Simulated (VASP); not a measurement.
Ga2SnO:

```xyz
8
Lattice="4.0039 0.0029 0.0527 0.0029 4.0760 -0.0650 0.1412 -0.1740 10.4148" Properties=species:S:1:pos:R:3 pbc="T T T"
Ga    0.1651    1.9200    6.0331
Ga    2.1135   -0.0097    4.3178
Ga    2.1348    3.9036    9.3665
Ga    3.8104    1.7939    1.1497
Sn    0.1647    1.8299    8.8223
Sn    1.8600    3.9946    1.5915
O     0.1645    3.9690    5.0553
O     1.9527    1.8890    5.2278
```

The cell was built by a generator and needn't be a form met in nature.

* Program: VASP 6.6.1
* Task: relaxation of cell and atoms
* Functional: PBE
* Potentials or basis: VASP PAW PBE potentials, release 64 (Ga_d, Sn_d, O)
* Cutoff: 520 eV
* k mesh: 6 × 6 × 3
* Occupations: gaussian, width 0.15 eV
* Spin: no spin polarisation

At the start: pressure -4.3 GPa; volume 21.24 Å³/atom.

**Question.** How do energy, volume and symmetry change on relaxing?

**Answer.** Over 30 steps the energy falls by 108.0 meV/atom and the volume is 19.46 Å³/atom (-8.3 %); space group P1 (No. 1, to 0.05 Å).

The path:
```
step  energy change (eV)  largest force (eV/Å)  pressure (GPa)  volume (Å³)
   1              0.0000                1.3578           -4.25       169.89
   2             -0.6157                1.0755            0.51       156.29
   3             -0.6344                1.0669            1.88       153.82
   4             -0.8085                0.3544            0.63       154.98
   5             -0.8173                0.4018            0.32       155.32
   6             -0.8465                0.2684           -0.27       156.32
   7             -0.8482                0.2821           -0.20       156.59
   8             -0.8482                0.2981           -0.67       156.70
   9             -0.8564                0.1198            0.33       155.08
  10             -0.8566                0.1066            0.13       155.34
  11             -0.8566                0.0952            0.20       155.29
  12             -0.8566                0.1033           -0.01       155.31
  13             -0.8589                0.0614            0.20       155.31
  14             -0.8593                0.0607            0.19       155.31
  15             -0.8606                0.0480           -0.35       155.95
  16             -0.8605                0.0630            0.06       155.86
  17             -0.8605                0.0460           -0.21       155.92
  18             -0.8614                0.0398           -0.08       155.88
  19             -0.8616                0.0392           -0.15       155.87
  20             -0.8618                0.0429           -0.10       155.85
  21             -0.8621                0.0605           -0.07       155.82
  22             -0.8627                0.0370           -0.07       155.59
  23             -0.8627                0.0448            0.13       155.52
  24             -0.8627                0.0398            0.04       155.56
  25             -0.8627                0.0385            0.21       155.54
  26             -0.8627                0.0407            0.10       155.55
  27             -0.8631                0.0369            0.04       155.65
  28             -0.8632                0.0405            0.06       155.69
  29             -0.8633                0.0413           -0.05       155.78
  30             -0.8638                0.0273           -0.04       155.71
```

Final structure:
```
Ga Sn O
1.0
     3.87108   -0.00001   -0.00243
     0.00121    3.87126   -0.00396
    -0.01342    0.00008   10.39040
Ga Sn O
4 2 2
Direct
  0.00125 0.49483 0.57735
  0.50199 0.99566 0.42396
  0.51140 0.99289 0.89182
  0.95856 0.46847 0.10994
  0.01179 0.49323 0.83584
  0.45727 0.96817 0.16601
  0.00028 0.99390 0.50093
  0.50102 0.49446 0.50069
```

Run time: the PBE cell relaxation behind this (8 atoms in its input) took 8.2 min of wall time on 4 MPI ranks of Intel Xeon 6975P-C (Granite Rapids). The command was `mpirun -np 4 vasp_std > vasp.out`. The host was shared with other jobs, which can slow a run.

A closer look at the VASP input:

There is a warning in the output of the VASP run above:

```
You have a (more or less) 'small supercell' and for smaller cells
it is recommended to use the reciprocal-space projection scheme!
The real-space optimization is not efficient for small cells and it
is also less accurate ...
Therefore, set LREAL=.FALSE. in the INCAR file.
```

LREAL = Auto evaluates the projectors on a real-space grid. That approximation is meant to save time in large cells, and LREAL = .FALSE. avoids its error.

The run was repeated with this line in the INCAR, and nothing else changed:

```
LREAL = .FALSE.
```

The warning no longer appears.

|  | first run | second run |
| --- | --- | --- |
| relaxed volume per atom (Å³) | 19.46 | 19.50 |
| relaxed length of the first cell vector (Å) | 3.871 | 3.875 |
| relaxed length of the second cell vector (Å) | 3.871 | 3.870 |

Here the values hardly move, which could only be known by checking.

Both runs used VASP 6.6.1, the later one in a build with local bug fixes. The second took 45 min on one core of an Intel Xeon Platinum 8375C, on a shared host.
